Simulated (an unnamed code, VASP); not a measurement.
# ZnSe (Stilleite) in two plane-wave programs, part 2 of 2

Wanted: the spread between two codes on one cell, functional and k mesh. The cell is taken from a series of runs on this material, whose earlier steps may have relaxed, scaled, displaced or heated it; both programs get it as it stands.

VASP 6.6.1 and the unnamed code.

So far: The structure; VASP: zone-centre phonons, LDA.

### Step 3. The unnamed code: zone-centre phonons, LDA

Level of this step: the unnamed code beside VASP: Kohn-Sham DFT, plane waves, LDA (unnamed code).

The unnamed code runs on its default PAW (the set named soft_2) files.

The same cell, functional (in two slightly different forms) and mesh now go to the unnamed code, which takes its cutoff from its data sets.

Input file input.yaml:

```yaml
crystal:
  lattice:
    - [0.0, 2.8195595587, 2.8195595587]
    - [2.8195595587, 0.0, 2.8195595587]
    - [2.8195595587, 2.8195595587, 0.0]
  atoms:
    - { symbol: Zn, position: [0.0, 0.0, 0.0] }
    - { symbol: Se, position: [0.75, 0.75, 0.75] }
kpoints:
  mp_grid: { grid: [9, 9, 9] }
hamiltonian:
  xc: lda
scf:
  occupations: { method: fixed }
output:
  eigenvalues: true
phonons:
  method: dfpt
  qmesh: [3, 3, 3]
  temperatures: { t_max: 1000, t_step: 50 }
  qpath:
    path:
      - [[0.0, 0.0, 0.0], [-0.5, -0.5, 0.0], [-0.375, -0.375, 0.25]]
      - [[-0.375, 0.0, 0.375], [0.0, 0.0, 0.0], [0.0, 0.0, 0.5], [-0.5, -0.25, 0.25], [-0.5, -0.5, 0.0]]
    npoints: 10
```

Run with:

```bash
$ dft run input.yaml --threads 8 --pin off --max-ram 16384MiB --backend cpu --events-out ev --progress --plain --runs-dir out
```

Numbers of over 12 decimals in the logs are rounded to 6 here.

The program printed:

```text
Warning: phonons: the dynamical matrix that this run interpolates holds no multipole term above the dipole-dipole one, and a site of this crystal is no centre of inversion, so its interpolated transverse optical and acoustic branches and sound speeds can stay off near Gamma, and the density of states and the thermodynamics with them. What a run solves at a wave vector of phonons.qpoints, Gamma apart, where the deck admits one, is free of this, and under fd what a larger phonons.supercell samples
Engine: dft, aarch64-unknown-linux-gnu
Pseudopotentials: kind: paw
Pseudopotential: Zn, paw, valence charge 12, recommended cutoff 420 eV (normal), Zn.paw
Pseudopotential: Se, paw, valence charge 16, recommended cutoff 420 eV (normal), Se.paw
Functional definition: SPW92
  exchange = slater_x
  correlation = pw_c
Crystal: 2 atoms, lattice volume = 44.831 Å³
Basis set: ecut = 420 eV, 893 PW (Γ), exchange–correlation on 54×54×54 points (8 copies of the dense FFT grid, shifted against one another)
Bands: 18, of which v1, the nominal top of the filled ones, is band 14 counted from 1 (13 counted from 0)
Symmetry: 24 space group operations
k-points: 35 of 729 (time reversal used)
Non-local potential: Zn, projectors of the file, l = 0: 2, l = 1: 2, l = 2: 3, l = 3: 1
Non-local potential: Se, projectors of the file, l = 0: 2, l = 1: 2, l = 2: 3, l = 3: 1
PAW form: soft (Blöchl's): semilocal exchange-correlation on the pseudo side does not see the compensation charge
PAW frozen core: Zn, regenerated for the run's functional, and the local potential with it (the file was generated under x = pbe(κ = 0.804, μ = 0.219515), c = pbe(β = 0.066725))
PAW frozen core: Se, regenerated for the run's functional, and the local potential with it (the file was generated under x = pbe(κ = 0.804, μ = 0.219515), c = pbe(β = 0.066725))
PAW one-centre angular grid: Zn, 590 points (default); XC on 64 Gauss nodes
PAW one-centre angular grid: Se, 590 points (default); XC on 64 Gauss nodes
Initial density: superposition of atomic densities (neutral atoms: chi_scale 0, normalization atom), corrected by the library's trained network
Initial wavefunctions: pseudopotential atomic-orbital guess
Functional: x = slater, c = lda
SCF iter   1: F=—  HF=-8630.839641 eV  |F-HF|=—  |Δ(HF+E_count)|=         —  Δρ=5.39e-3  dr2=7.76e-3  ethr=1.77e-3  ⟨swp⟩=4.9  Hψ=2896  notcnv=0  defer=60
preconditioner: auto → none  [insulator: Δε(μ)=1.056 eV  Ē_g=11.925 eV  n_scr=14 (ndim 8)  ℏωp=23.5 eV  f_vac=0.116  ε∞_Penn≈4.9]
SCF iter   2: F=—  HF=-8630.837276 eV  |F-HF|=—  |Δ(HF+E_count)|=   2.36e-3  Δρ=2.04e-3  dr2=8.89e-4  ethr=2.77e-5  ⟨swp⟩=2.0  Hψ=1264  notcnv=0  defer=66
SCF iter   3: F=—  HF=-8630.837171 eV  |F-HF|=—  |Δ(HF+E_count)|=   1.05e-4  Δρ=1.39e-3  dr2=3.74e-4  ethr=3.17e-6  ⟨swp⟩=2.0  Hψ=984  notcnv=0  defer=66
SCF iter   4: F=—  HF=-8630.837084 eV  |F-HF|=—  |Δ(HF+E_count)|=   8.75e-5  Δρ=2.78e-4  dr2=3.29e-5  ethr=1.34e-6  ⟨swp⟩=2.0  Hψ=984  notcnv=0  defer=65
SCF iter   5: F=—  HF=-8630.837068 eV  |F-HF|=—  |Δ(HF+E_count)|=   1.52e-5  Δρ=1.87e-5  dr2=1.80e-7  ethr=1.17e-7  ⟨swp⟩=2.0  Hψ=910  notcnv=0
SCF iter   6: F=—  HF=-8630.837068 eV  |F-HF|=—  |Δ(HF+E_count)|=   1.19e-8  Δρ=5.88e-6  dr2=1.07e-8  ethr=6.43e-10  ⟨swp⟩=2.0  Hψ=1120  notcnv=0
SCF iter   7: F=—  HF=-8630.837068 eV  |F-HF|=—  |Δ(HF+E_count)|=   1.63e-8  Δρ=2.34e-6  dr2=1.02e-9  ethr=3.81e-11  ⟨swp⟩=2.0  Hψ=1120  notcnv=0
SCF iter   8: F=—  HF=-8630.837068 eV  |F-HF|=—  |Δ(HF+E_count)|=  4.26e-10  Δρ=2.79e-7  dr2=3.08e-11  ethr=3.64e-12  ⟨swp⟩=2.1  Hψ=1129  notcnv=0
SCF iter   9: F=-8630.837068 eV  HF=-8630.837068 eV  |F-HF|=5.46e-12  |Δ(HF+E_count)|=  9.64e-11  Δρ=5.98e-8  dr2=1.03e-12  ethr=1.00e-12  ⟨swp⟩=6.8  Hψ=3298  notcnv=0
SCF 1 converged in 9 iterations: F = -8630.837068 eV  dr2 = 1.03e-12
  greatest PAW one-centre occupation: 1.000 electrons in one spin orbital (limit 2), on the Se atom at site 1 (counted from 0), in its partial waves of l = 2
k-points: 125 of 729 (irreducible under 4 space group operations, time reversal used)
Initial density: read from a saved state, or passed on in memory by an earlier SCF of this step, an earlier step, the calling program or the single point that the run made first
iter 1 solved again at ethr=2.50e-8 eV; its pass at ethr=3.10e-3 eV (dr2=7.00e-6 eV) is discarded
SCF iter   1: F=—  HF=-8630.837069 eV  |F-HF|=—  |Δ(HF+E_count)|=         —  Δρ=3.73e-7  dr2=3.98e-11  ethr=2.50e-8  ⟨swp⟩=3.2  Hψ=16274  notcnv=0  defer=233
eigensolver tolerance schedule: the retry pair's looser diagonalisation over-reported the residual by 175938.57 of it (diagonalisation noise at an unbounded share of the residual, at the tolerance the schedule requests for it); recorded, not acted on — ethr = c·dr2/N_el stays at c = 1.0e-1
preconditioner: auto → none  [insulator: Δε(μ)=1.093 eV  Ē_g=11.940 eV  n_scr=14 (ndim 8)  ℏωp=23.5 eV  f_vac=0.105  ε∞_Penn≈4.9]
SCF iter   2: F=—  HF=-8630.837068 eV  |F-HF|=—  |Δ(HF+E_count)|=   2.67e-7  Δρ=2.42e-7  dr2=4.20e-11  ethr=1.00e-12  ⟨swp⟩=3.7  Hψ=10430  notcnv=0
SCF iter   3: F=-8630.837068 eV  HF=-8630.837068 eV  |F-HF|=1.82e-11  |Δ(HF+E_count)|=  3.82e-11  Δρ=1.18e-7  dr2=5.00e-12  ethr=1.00e-12  ⟨swp⟩=2.0  Hψ=5666  notcnv=0
[...]
SCF iter   4: F=-8630.835669 eV  HF=-8630.835669 eV  |F-HF|=3.81e-8  |Δ(HF+E_count)|=   2.91e-7  Δρ=1.26e-5  dr2=4.04e-8  ethr=1.26e-9
SCF 1 converged in 4 iterations: F = -8630.835669 eV  dr2 = 4.04e-8
DFPT response loops at Γ: mixed as the last ones told, above
NSCF: frozen V_eff on 35 k-points
NSCF: frozen V_eff on 75 k-points
DFPT response loops at q = (0, 0, 0) (fractional): mixed as the last ones told, above
NSCF: frozen V_eff on 810 k-points
DFPT response loops at q = (0, 0, 0.333333) (fractional): preconditioner auto → Resta (q_TF=auto, 2.522 Å⁻¹)  ε∞=7.4 (no band partly filled); β = 1.00, the filter's whole step (`scf.mixing.beta` (0.50) is not read by the response loops at its default; to damp them type it under 1.00, their step now; it binds the ground state too); Broyden in place of MSR1
NSCF: frozen V_eff on 450 k-points
DFPT response loops at q = (0, 0.333333, 0.333333) (fractional): mixed as the last ones told, above
NSCF: frozen V_eff on 810 k-points
DFPT response loops at q = (0, 0.333333, -0.333333) (fractional): mixed as the last ones told, above
SCF converged after 9 iterations
Free energy (F): -8630.837068 eV
Harris-Foulkes:  -8630.837068 eV  (|F-HF|=5.46e-12)
Internal energy: -8630.837068 eV  (E = F + TS)
E sigma→0 (E₀):  -8630.837068 eV
Fermi energy:    6.661823 eV
--- Per-component energies (eV) ---
  E_band       = -389.521310
  E_kinetic    = 251.149561
  E_local      = -4380.952507  (includes V_loc(G=0)·N_el)
  E_nonlocal   = 27.674458
  E_hartree    = 2024.736544
  E_xc         = -239.163823
  E_vxc        = -152.104070  (∫ρ·V_xc dr)
  E_paw        = -3583.369633  (= ΣΔE_a)
  E_vpaw       = -184.760817  (= ΣTr[D̂ρ^β])
  E_aug_tail   = -0.000959  (compensation charges beyond the density's cutoff)
  E_ewald      = -2734.685214
  E_core_change = 3.774504  (= ΣΔE_core)
  E_smearing   = -0.000000  (= −TS)
  E_closure    = 0.000000  (closes the sum)
  Σ components = -8630.837068   (vs F -8630.837068, Δ=0.00e0)
--- Band table (eV; the first three rows and the last of 35) ---
  k-point 0: bands = [... 10 lower, 0.3226, 6.6618, 6.6618, 6.6618, 7.7545, 12.3747, 12.3747, 12.3747]
  k-point 1: bands = [... 10 lower, 0.3213, 5.4696, 6.5346, 6.5346, 8.6781, 12.2856, 12.5860, 12.5860]
  k-point 2: bands = [... 10 lower, 0.3214, 3.8841, 6.2458, 6.2458, 9.2421, 12.8206, 12.9598, 12.9598]
  k-point 34: bands = [... 10 lower, 0.6043, 1.8657, 3.6729, 4.2139, 11.8029, 12.0356, 13.3265, 14.9707]
--- Phonons (Γ-DFPT): 2 representative perturbations + reference (Σ response iterations 6) ---
  ASR residual: 3.405e-5 → 0.000e0 eV/Å²; symmetrization residual: 8.716e-7 eV/Å²
  ASR residual per site (eV/Å²): 3.40e-5 1.17e-5
  Γ frequencies (cm⁻¹): 0.00 0.00 0.00 203.93 203.93 203.93
  Unit cell's response to a homogeneous field: 3 representative field directions (Σ response iterations 15)
  ε∞ (high-frequency dielectric tensor):
        7.650119    -0.000000     0.000000
       -0.000000     7.650119     0.000000
        0.000000     0.000000     7.650119
  ε⁰ (static dielectric tensor): not given — the deck does not say what the cell's rigid motions are, and on a molecule in a box or a wire the rigid rotations would enter the sum over the modes at Γ. For a crystal or a slab, whose only rigid motions are the translations, set phonons.rigid_motions: translations.
  Born effective charges Z* (e; rows j = field, columns β = displacement):
    site 0:
         2.03394   -0.00000   -0.00000
         0.00000    2.03394    0.00000
        -0.00000    0.00000    2.03394
    site 1:
        -2.03394    0.00000    0.00000
        -0.00000   -2.03394   -0.00000
         0.00000   -0.00000   -2.03394
  Z* charge neutrality: 4.030e-4 e pre-enforcement
  solved inside a basis spanned on the 9×9×9 k-mesh, on 12×12×12 k-points transformed towards the longest dipole: ε∞ is read to err by 2.1e-2, Z* by 1.7e-2 e; Z* is corrected for what the basis lacks
  optical modes at Γ without the LO–TO term, one row a degenerate level:
      ω (cm⁻¹)  modes    IR ((D/Å)²/amu)
        203.93      3             8.0051
  optical modes at Γ + LO–TO along q̂ = [1.0000, 0.0000, 0.0000]:
      ω (cm⁻¹)  modes    IR ((D/Å)²/amu)
        203.93      2             5.3367
        241.21      1             2.6684
  optical modes at Γ + LO–TO along q̂ = [0.0000, 1.0000, 0.0000]:
      ω (cm⁻¹)  modes    IR ((D/Å)²/amu)
        203.93      2             5.3367
        241.21      1             2.6684
  optical modes at Γ + LO–TO along q̂ = [0.0000, 0.0000, 1.0000]:
      ω (cm⁻¹)  modes    IR ((D/Å)²/amu)
        203.93      2             5.3367
        241.21      1             2.6684
--- Phonons (arbitrary-q DFPT): 4 irreducible q on the 3×3×3 mesh ---
  q = [0.0000, 0.0000, 0.0000] (star 1, of the zone-centre solve; hermiticity 3.19e-7, symmetrization 1.66e-12): -0.00 0.00 0.00 203.93 203.93 203.93
  q = [0.0000, 0.0000, 0.3333] (star 8, 2 solved perturbations on 405 of 729 k-point pairs; hermiticity 4.13e-7, symmetrization 7.45e-13): 52.18 52.18 139.40 203.77 203.77 221.65
  q = [0.0000, 0.3333, 0.3333] (star 6, 4 solved perturbations in 720 linear systems a pass and spin channel, the states on 225 of 729 k-point pairs; hermiticity 5.54e-7, symmetrization 2.74e-13): 69.64 69.64 143.78 204.31 204.31 223.20
  q = [0.0000, 0.3333, -0.3333] (star 12, 4 solved perturbations in 1260 linear systems a pass and spin channel, the states on 405 of 729 k-point pairs; hermiticity 3.17e-7, symmetrization 1.99e-12): 71.22 96.90 164.70 189.11 203.79 219.57
  sum rule: each row above includes the acoustic sum rule's correction from the zone centre's row sums; it moved no ω² by more than (0.38 cm⁻¹)²
  mesh force constants: q→R imaginary residual 0.00e0; ASR residual 3.405e-5 → 0.000e0 eV/Å²; symmetrization residual 3.553e-15 eV/Å²
  interpolated dispersion: 63 rows × 6 modes
  density of states and harmonic sums: on the 21×21×21 q-mesh, interpolated from the force constants of a 3×3×3 supercell (with the dipole–dipole term)
  largest difference from the sums on the solved wave vectors: F 2.73e-2 eV, S 3.68e-5 and C_V 9.54e-6 eV/K
  zero-point energy: 0.056411 eV/cell   skipped modes (ω ≤ 0): 3   left out of the sums: 5.40e-5 of the cell's modes: C_V's classical limit lies that fraction below 3 k_B per atom; for a crystal, a wire or a layer, F and S can be off by more, and a phonons.interpolated_qmesh denser along its periods is the remedy for the sampling
```

Elapsed: 45 s, on 8 threads of Arm Neoverse V2, shared host; peak memory 1.3 GiB.

### Step 4. Differences

Known differences besides the potentials themselves: the two LDA forms differ slightly; fixed occupations in the unnamed code, narrow Gaussian smearing in VASP; VASP's run holds the zone centre alone; VASP's response is taken on the typed mesh, the unnamed code refines its own for the field response alone; the data sets hold 28 valence electrons in the unnamed code (on its default PAW (the set named soft_2) files) and 18 in VASP; the cutoff is 420 eV in the unnamed code and 500 eV in VASP; VASP's log shows a relativistic correction to its local exchange, the unnamed code's none. Total energies have different zeros and are not compared.

Compared:

| quantity | unnamed code | VASP | difference |
| --- | --- | --- | --- |
| ε∞ xx | 7.65 | 8.09 | -5.48 % |
| ε∞ yy | 7.65 | 8.09 | -5.48 % |
| ε∞ zz | 7.65 | 8.09 | -5.48 % |
| Born charge of Zn1 (mean of the diagonal) (e) | 2.03 | 2.05 | -0.02 |
| Born charge of Se2 (mean of the diagonal) (e) | -2.03 | -2.05 | +0.02 |
| optical mode 1 to 3 (cm⁻¹) | 203.9 | 206.0 | -1.00 % |

Modes are paired by rising frequency, not by their patterns, so a pair may set unlike modes beside each other; they are those without the splitting of longitudinal modes.

### Step 5. Results

```yaml
difference_in_eps_infinity_xx_zone_centre_phonons_lda: -5.5 %
```

The difference in ε∞ xx is -5.5 % (zone-centre phonons, LDA), beyond the 5 % picked in this series as the mark of a large difference. The data sets hold unlike numbers of valence electrons (28 in the unnamed code and 18 in VASP), so part of the differences comes from the potentials. What causes the difference of the zone-centre phonons, LDA pair stays open here. How closely two codes agree says nothing of how well the functional describes the real material.

### A fault in the set-up: too coarse a k mesh for the dielectric tensor

The run discussed here is from an earlier part, so its input isn't shown above.

The dielectric tensor of VASP's phonon run of ZnSe at LDA comes from a 9×9×9 mesh. It converges far more slowly with the k mesh than the energy does, because the transitions with the least energy weigh most and often lie in a small part of the zone. VASP doesn't warn of that, so only denser meshes can show it.

The rerun has a denser mesh (without the modes, to save time). Changes to INCAR:

```diff
-IBRION = 8
-KPAR = 2
+KPAR = 16
```

KPOINTS:

```
Automatic mesh
0
Gamma
18 18 18
0 0 0
```

KPAR shares the k points among the ranks. Before and after:

| run | k mesh | ε∞ xx | Born charge xx of the first Zn (e) | Born charge xx of the first Se (e) |
| --- | --- | --- | --- | --- |
| first run | 9×9×9 | 8.094 | 2.051 | -2.051 |
| the same again | 9×9×9 | 8.094 | 2.051 | -2.051 |
| test | 14×14×14 | 7.617 | 2.029 | -2.029 |
| rerun | 18×18×18 | 7.563 | 2.027 | -2.027 |

The last two rows agree within 0.055 in ε∞ and 0.002 e, so these results are converged in this setting to about that. The first run was on 2 MPI ranks of Intel Xeon Platinum 8375C at 2.90GHz (Ice Lake), shared host. The new runs used another build of VASP 6.6.1, on 16 MPI ranks of AMD EPYC (Zen 3) in a virtual machine, shared host.

ε∞ xx goes from 8.094 to 7.563 (-6.6 %). These values supersede the first ones. Other numbers and conclusions above still rest on the first settings, and may be off too.

Beside the unnamed code, whose run is unchanged and keeps its own mesh (differences are the unnamed code less VASP):

| quantity | unnamed code | VASP, first | VASP, rerun | difference, first | difference, rerun |
| --- | --- | --- | --- | --- | --- |
| ε∞ xx | 7.650 | 8.094 | 7.563 | -0.444 | +0.087 |
| mean Born charge of the first Zn (e) | 2.034 | 2.051 | 2.027 | -0.017 | +0.007 |
| mean Born charge of the first Se (e) | -2.034 | -2.051 | -2.027 | +0.017 | -0.007 |

The rerun lies closer to the unnamed code in every row, so VASP's set-up was at least part of the first difference there.

[Lines on the potential files, build, host, timing and source positions are cut from VASP's logs without a mark.]

[Logs are printed without paths, hosts, clocks, repeated set-up lines and the standing remarks that a program may print on its own settings, such as how far it seeks lower states.]

[Hosts, paths, dates, database ids (printed as entryN), source tags and the programs' standing remarks are cut or masked in the printed files.]
